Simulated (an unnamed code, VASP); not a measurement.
One calculation of MgBe2S3, two programs

```
CELL_PARAMETERS angstrom
3.86371 0.00000 0.00000
0.00000 3.86371 0.00000
0.00000 0.00000 8.38124
ATOMIC_POSITIONS crystal
Mg 0.00000 0.00000 0.00000
Be 0.50000 0.00000 0.50000
Be 0.00000 0.50000 0.50000
S 0.50000 0.50000 0.87053
S 0.50000 0.50000 0.12947
S 0.50000 0.50000 0.50000
```

Alike in both runs: functional PBE; k mesh 4 × 4 × 4; occupations gaussian, width 0.1 eV; no spin polarisation.

The unnamed code relaxed the structure, and its values are those at the end. VASP's run is a single point on that final structure, the one shown.

```csv
,VASP,unnamed code
version,VASP 6.6.1,unnamed code
potentials or method,"VASP PAW PBE potentials, release 64 (Mg_sv, Be, S), cutoff 600 eV","scalar-relativistic, plane waves, PAW"
valence electrons in the cell,32,32
```

|  | VASP | unnamed code | unnamed code less VASP |
| --- | --- | --- | --- |
| gap on the k mesh at the Fermi level (eV) | none | none | - |
| rms of the force components (eV/Å) | 0.025 | 0.004 | -0.0215 |

A gap of «none» marks a metal or a gap that the smearing closes.

The k mesh is coarse, so the values compare programs but aren't converged. Noted on VASP's run: the cutoff is short for stress, so the pressure is rough.

A closer look at the VASP input:

There is a fault in the input of the VASP run above. ENCUT = 600 eV leaves little margin over the default cutoff (ENMAX) of the Mg_sv potential. An incomplete basis shows most in the stress, where it acts as a false pressure (Pulay stress), and so also in a relaxed cell. The usual choice for stresses is about 1.3 times the largest ENMAX.

So the calculation was run again with this line in the INCAR, all else as before:

```
ENCUT = 650
```

|  | first run | second run |
| --- | --- | --- |
| pressure (GPa) | -0.06 | -0.11 |
| largest force on an atom (eV/Å) | 0.076 | 0.076 |

Here the changes are small in absolute terms, which could only be known by checking.

Both runs used VASP 6.6.1, the later one in a build with local bug fixes that don't change this comparison.

Launch commands:

- VASP: `mpirun -np 1 vasp_std > vasp.out`
- unnamed code: `dft run input.yaml --threads 1 --pin off --max-ram 2560MiB --backend cpu --events-out ev --progress --plain --runs-dir out`
